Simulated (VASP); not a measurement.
# Al8N in VASP: relaxation of the atoms with PBE

Aim: the relaxation of the atoms of Al8N with PBE.

Program: VASP 6.6.1. These are calculated values, not measurements. Logs are shortened: lines on timing, memory, paths and dates and some standing lists are left out, and cuts for length are marked.

**1. The cell of the first run**

The cell holds a slab with vacuum, 9 atoms: a = 2.854 Å, b = 2.854 Å, c = 31.975 Å, α = 90.00°, β = 90.00°, γ = 120.00°.

**2. Relaxation of the atoms, PBE**

Contents of INCAR:

```
SYSTEM = Al8N
ALGO = Normal
DIPOL = 0.5 0.5 0.413
EDIFF = 1E-6
EDIFFG = -0.025
ENCUT = 520
GGA = PE
IBRION = 2
IDIPOL = 3
ISIF = 2
ISMEAR = 0
LASPH = .TRUE.
LCHARG = .FALSE.
LDIPOL = .TRUE.
LREAL = .FALSE.
LWAVE = .FALSE.
NELM = 100
NSW = 36
PREC = Accurate
SIGMA = 0.1
```

Contents of KPOINTS:

```
k-points
0
G
  9 9 1
  0 0 0
```

Contents of POSCAR:

```
Al8N
1.0
    2.8535431553      0.0000000000      0.0000000000
   -1.4267715776      2.4712408633      0.0000000000
    0.0000000000      0.0000000000     31.9749291745
Al N
8 1
Selective dynamics
Direct
    0.3333333333      0.6666666667      0.1250980097  F F F
    0.0000000000      0.0000000000      0.1984481219  F F F
    0.6666666667      0.3333333333      0.2717982342  F F F
    0.0000000000      0.0000000000      0.3451483464  F F F
    0.3333333333      0.6666666667      0.4179223923  F F F
    0.0000000000      0.0000000000      0.4916598226  F F F
    0.6666666667      0.3333333333      0.5654146322  F F F
    0.0000000000      0.0000000000      0.6403432221  F F F
    0.6666666667      0.3333333333      0.6648646072  F F T
```

Potentials or basis: VASP PAW PBE potentials, release 64 (Al, N).

Run with:

```
$ cat potpaw_PBE.64/Al/POTCAR potpaw_PBE.64/N/POTCAR > POTCAR
$ mpirun -np 1 vasp_std > vasp.out
```

OUTCAR:

```text
SYSTEM = Al8N
   EDIFF = 1E-6
   EDIFFG = -0.025
   ENCUT = 520
   GGA = PE
   IBRION = 2
   ISIF = 2
   ISMEAR = 0
   LASPH = .TRUE.
   LREAL = .FALSE.
   NELM = 100
   NSW = 36
   PREC = Accurate

 ion  position               nearest neighbor table
   1  0.333  0.667  0.125-   2 2.87   2 2.87   2 2.87
   2  0.000  0.000  0.198-   1 2.87   1 2.87   1 2.87   3 2.87   3 2.87   3 2.87
   3  0.667  0.333  0.272-   4 2.87   4 2.87   4 2.87   2 2.87   2 2.87   2 2.87
   4  0.000  0.000  0.345-   5 2.85   5 2.85   5 2.85   3 2.87   3 2.87   3 2.87
   5  0.333  0.667  0.418-   4 2.85   4 2.85   4 2.85   6 2.88   6 2.88   6 2.88
   6  0.000  0.000  0.492-   5 2.88   5 2.88   5 2.88   7 2.88   7 2.88   7 2.88
   7  0.667  0.333  0.565-   6 2.88   6 2.88   6 2.88   8 2.91   8 2.91   8 2.91
   8  0.000  0.000  0.640-   9 1.82   9 1.82   9 1.82   7 2.91   7 2.91   7 2.91
   9  0.667  0.333  0.665-   8 1.82   8 1.82   8 1.82

  LATTYP: Found a hexagonal cell.
 ALAT       =     2.8535431553
 C/A-ratio  =    11.2053427736

  Lattice vectors:

 A1 = (   2.8535431553,   0.0000000000,   0.0000000000)
 A2 = (  -1.4267715776,   2.4712408633,   0.0000000000)
 A3 = (   0.0000000000,   0.0000000000,  31.9749291745)

Analysis of symmetry for initial positions (statically):
=====================================================================
 Subroutine PRICEL returns:
 Original cell was already a primitive cell.

 Routine SETGRP: Setting up the symmetry group for a
 hexagonal supercell.

 Subroutine GETGRP returns: Found  6 space group operations
 (whereof  6 operations were pure point group operations)
 out of a pool of 24 trial point group operations.

The static configuration has the point symmetry C_3v.

Analysis of symmetry for dynamics (positions and initial velocities):
=====================================================================
 Subroutine PRICEL returns:
 Original cell was already a primitive cell.

 Routine SETGRP: Setting up the symmetry group for a
 hexagonal supercell.

 Subroutine GETGRP returns: Found  6 space group operations
 (whereof  6 operations were pure point group operations)
 out of a pool of 24 trial point group operations.

The dynamic configuration has the point symmetry C_3v.

Analysis of constrained symmetry for selective dynamics:
=====================================================================
 Subroutine PRICEL returns:
 Original cell was already a primitive cell.

 Routine SETGRP: Setting up the symmetry group for a
 hexagonal supercell.

 Subroutine GETGRP returns: Found  6 space group operations
 (whereof  6 operations were pure point group operations)
 out of a pool of 24 trial point group operations.

The constrained configuration has the point symmetry C_3v.

 Subroutine INISYM returns: Found  6 space group operations
 (whereof  6 operations are pure point group operations),
 and found     1 'primitive' translations

----------------------------------------------------------------------------------------

                                     Primitive cell

  volume of cell :     225.4806

  direct lattice vectors                    reciprocal lattice vectors
     2.853543155  0.000000000  0.000000000     0.350441520  0.202327506  0.000000000
    -1.426771578  2.471240863  0.000000000     0.000000000  0.404655012  0.000000000
     0.000000000  0.000000000 31.974929175     0.000000000  0.000000000  0.031274502

  length of vectors
     2.853543155  2.853543155 31.974929175     0.404655012  0.404655012  0.031274502

  position of ions in fractional coordinates (direct lattice)
     0.333333333  0.666666667  0.125098010
     0.000000000  0.000000000  0.198448122
     0.666666667  0.333333333  0.271798234
     0.000000000  0.000000000  0.345148346
     0.333333333  0.666666667  0.417922392
     0.000000000  0.000000000  0.491659823
     0.666666667  0.333333333  0.565414632
     0.000000000  0.000000000  0.640343222
[... 40 lines left out ...]
 Following reciprocal coordinates:
            Coordinates               Weight
  0.000000  0.000000  0.000000      1.000000
  0.111111  0.000000  0.000000      6.000000
  0.222222  0.000000  0.000000      6.000000
  0.333333  0.000000  0.000000      6.000000
  0.444444  0.000000  0.000000      6.000000
  0.111111  0.111111  0.000000      6.000000
  0.222222  0.111111  0.000000     12.000000
  0.333333  0.111111  0.000000     12.000000
  0.444444  0.111111  0.000000      6.000000
  0.222222  0.222222  0.000000      6.000000
  0.333333  0.222222  0.000000     12.000000
  0.333333  0.333333  0.000000      2.000000
   k-points           NKPTS =     12   k-points in BZ     NKDIM =     12   number of bands    NBANDS=     19
   number of dos      NEDOS =    301   number of ions     NIONS =      9
   total plane-waves  NPLWV = 138240
   dimension x,y,z NGX =    24 NGY =   24 NGZ =  240
   dimension x,y,z NGXF=    48 NGYF=   48 NGZF=  480
   ions per type =               8   1
   NGX,Y,Z   is equivalent  to a cutoff of  13.98, 13.98, 12.48 a.u.
   NGXF,Y,Z  is equivalent  to a cutoff of  27.96, 27.96, 24.96 a.u.
 SYSTEM =  Al8N
   PREC   = accura    normal or accurate (medium, high low for compatibility)
   ISTART =      0    job   : 0-new  1-cont  2-samecut
   ICHARG =      2    charge: 1-file 2-atom 10-const
   ISPIN  =      1    spin polarized calculation?
   LNONCOLLINEAR =      F non collinear calculations
   LSORBIT =      F    spin-orbit coupling
   LASPH  =      T    aspherical Exc in radial PAW
   ENCUT  =  520.0 eV  38.22 Ry    6.18 a.u.   5.31  5.31 59.45*2*pi/ulx,y,z
   NELM   =    100;   NELMIN=  2; NELMDL= -5     # of ELM steps
   EDIFF  = 0.1E-05   stopping-criterion for ELM
   LREAL  =      F    real-space projection
   EDIFFG = -.3E-01   stopping-criterion for IOM
   NSW    =     36    number of steps for IOM
   IBRION =      2    ionic relax: 0-MD 1-quasi-New 2-CG
   NFREE  =      1    steps in history (QN), initial steepest desc. (CG)
   ISIF   =      2    stress and relaxation
   ISYM   =      2    0-nonsym 1-usesym 2-fastsym
   POTIM  = 0.5000    time-step for ionic-motion
   TEBEG  =    0.0;   TEEND  =   0.0 temperature during run
   PSTRESS=    0.0 pullay stress
   NELECT =      29.0000    total number of electrons
   NUPDOWN=      -1.0000    fix difference up-down
   EMIN   =  10.00;   EMAX   =-10.00  energy-range for DOS
   EFERMI =   0.00;   METHOD = LEGACY
   ISMEAR =     0;   SIGMA  =   0.10  broadening in eV -4-tet -1-fermi 0-gaus
   EFERMI_NEDOS =   21; number of points for ismear=-14 and -15
   IALGO  =     38    algorithm
   IMIX   =      4    mixing-type and parameters
     AMIX     =   0.40;   BMIX     =  1.00
     AMIX_MAG =   1.60;   BMIX_MAG =  1.00
  volume/ion in A,a.u.               =      25.05       169.07
  Fermi-wavevector in a.u.,A,eV,Ry     =   0.826363  1.561601  9.291101  0.682877
  Thomas-Fermi vector in A             =   1.938382
   LORBIT       =      0    0 simple, 1 ext, 2 COOP (PROOUT), +10 PAW based schemes
   GGA     = PE    functional components
   LHFCALC =     F    Hartree Fock is set to
   AEXX    =    0.0000 exact exchange contribution
   IVDW    =     0    specifies the selected vdW correction
   LEPSILON=     F    determine dielectric tensor
   LRPA    =     F    only Hartree local field effects (RPA)
 conjugate gradient relaxation of ions
 non-spin polarized calculation
 Gauss-broadening in eV      SIGMA  =   0.10
  energy-cutoff  :      520.00
  volume of cell :      225.48
 maximum number of plane-waves:      6109
 NGX is ok and might be reduce to    24
   NGX = 11   NGY = 11   NGZ =119

--------------------------------------- Ionic step        1  -------------------------------------------

 number of electron      28.9999998 magnetization

 Free energy of the ion-electron system (eV)
  ---------------------------------------------------
  ext. energy  EPLUGINS =         0.00000000
  ---------------------------------------------------
  free energy    TOTEN  =       -37.63755506 eV

  energy without entropy =      -37.61312851  energy(sigma->0) =      -37.62534178

------------------------ aborting loop because EDIFF is reached ----------------------------------------

  FORCE on cell =-STRESS in cart. coord.  units (eV):
  Direction    XX          YY          ZZ          XY          YZ          ZX
  --------------------------------------------------------------------------------------
  -------------------------------------------------------------------------------------
  Total        3.8308739      3.8308739     -0.9900863      0.0000000      0.0000000      0.0000000
  in kB       27.2207026     27.2207026     -7.0351685      0.0000000      0.0000000      0.0000000
  external PRESSURE =      15.8020789 kB  Pullay stress =       0.0000000 kB
[... 67 lines left out ...]
  FREE ENERGIE OF THE ION-ELECTRON SYSTEM (eV)
  ---------------------------------------------------
  free  energy   TOTEN  =       -37.9569484109 eV

  energy  without entropy=      -37.9329918133  energy(sigma->0) =      -37.94497011

 dipolmoment           0.000000      0.000000     -0.007198 electrons x Angstroem

--------------------------------------- Ionic step        3  -------------------------------------------

 number of electron      28.9999998 magnetization

------------------------ aborting loop because EDIFF is reached ----------------------------------------
[... 81 lines left out ...]
--------------------------------------- Ionic step        5  -------------------------------------------

 number of electron      28.9999998 magnetization

 dipolmoment           0.000000      0.000000      0.049236 electrons x Angstroem

 Free energy of the ion-electron system (eV)
  ---------------------------------------------------
  ext. energy  EPLUGINS =         0.00000000
  ---------------------------------------------------
  free energy    TOTEN  =       -38.25551062 eV

  energy without entropy =      -38.23322389  energy(sigma->0) =      -38.24436725

 E-fermi :   2.9135     XC(G=0):  -6.6729

 val. band max:        2.8823575834   @ k =   0.3333   0.1111   0.0000
 cond. band min:       2.9146829294   @ k =   0.3333   0.2222   0.0000
 fundamental gap:      0.0323253459
 Fermi energy:         2.9134802225

 k-point     1 :       0.0000    0.0000    0.0000
  band No.  band energies     occupation
      1     -13.3706      2.00000
      2      -8.1310      2.00000
      3      -7.7663      2.00000
      4      -7.2239      2.00000
      5      -6.4198      2.00000
      6      -5.4584      2.00000
[... 253 lines left out ...]
     18       2.4829      2.00000
     19       2.4963      2.00000

------------------------ aborting loop because EDIFF is reached ----------------------------------------

 vacuum level on the upper side and lower side of the slab       (xc-potential included)         0.614        -0.629

  FORCE on cell =-STRESS in cart. coord.  units (eV):
  Direction    XX          YY          ZZ          XY          YZ          ZX
  --------------------------------------------------------------------------------------
  -------------------------------------------------------------------------------------
  Total        9.9162594      9.9162594      1.3228280      0.0000000     -0.0000000      0.0000000
  in kB       70.4610889     70.4610889      9.3995019      0.0000000     -0.0000000      0.0000000
  external PRESSURE =      50.1072265 kB  Pullay stress =       0.0000000 kB
[... 24 lines left out ...]
  FREE ENERGIE OF THE ION-ELECTRON SYSTEM (eV)
  ---------------------------------------------------
  free  energy   TOTEN  =       -38.2555106194 eV

  energy  without entropy=      -38.2332238865  energy(sigma->0) =      -38.24436725

 reached required accuracy - stopping structural energy minimisation

 vacuum level on the upper side and lower side of the slab         8.215         6.953
```

Wall time 4.4 min (1 thread of Intel Xeon 6975P-C (Granite Rapids), shared host); peak memory 0.39 GiB.

What came out:

- Free energy: -38.2555 eV
- Energy gained by relaxing: 68.7 meV/atom
- Ionic steps: 5

The path:
```csv
step,energy change (eV),largest force on free atoms (eV/Å),pressure (GPa)
1,0.0000,2.6839,1.58
2,-0.3194,2.1870,2.72
3,-0.6144,0.1929,4.76
4,-0.6176,0.0569,4.94
5,-0.6180,0.0010,5.01
```

Final structure:
```
CELL_PARAMETERS angstrom
2.85354 0.00000 0.00000
-1.42677 2.47124 0.00000
0.00000 0.00000 31.97493
ATOMIC_POSITIONS crystal
Al 0.33333 0.66667 0.12510
Al 0.00000 0.00000 0.19845
Al 0.66667 0.33333 0.27180
Al 0.00000 0.00000 0.34515
Al 0.33333 0.66667 0.41792
Al 0.00000 0.00000 0.49166
Al 0.66667 0.33333 0.56541
Al 0.00000 0.00000 0.64034
N 0.66667 0.33333 0.65139
```

Caveat: the highest band isn't always empty, so the run may have too few bands.

A second look at the settings:

The output of the VASP run above holds a warning:

```
Your highest band is occupied at some k-points! Unless you are
performing a calculation for an insulator or semiconductor, without
unoccupied bands, you have included TOO FEW BANDS!! Please increase
the parameter NBANDS in file INCAR to ensure that the highest band
is unoccupied at all k-points. It is always recommended to include
a few unoccupied bands to accelerate the convergence of
molecular-dynamics runs (even for insulators or semiconductors),
since the presence of unoccupied bands improves wavefunction
prediction and helps to suppress 'band-crossings'.
```

With 19 bands the highest one wasn't always empty. A run without an empty band can't tell whether further states should be occupied, and if they should, its results are off.

So the calculation was run again with this line in the INCAR, and nothing else changed:

```
NBANDS = 27
```

The warning no longer appears.

|  | first run | second run |
| --- | --- | --- |
| energy per atom, σ → 0 (eV) | -4.2494 | -4.2494 |
| pressure (GPa) | 5.01 | 5.01 |

Here the values hardly move, which could only be known by checking.

Both runs used VASP 6.6.1, the later one in a build with local bug fixes. The second took 9.1 min on one core of an Intel Xeon 6975P-C, on a shared host.
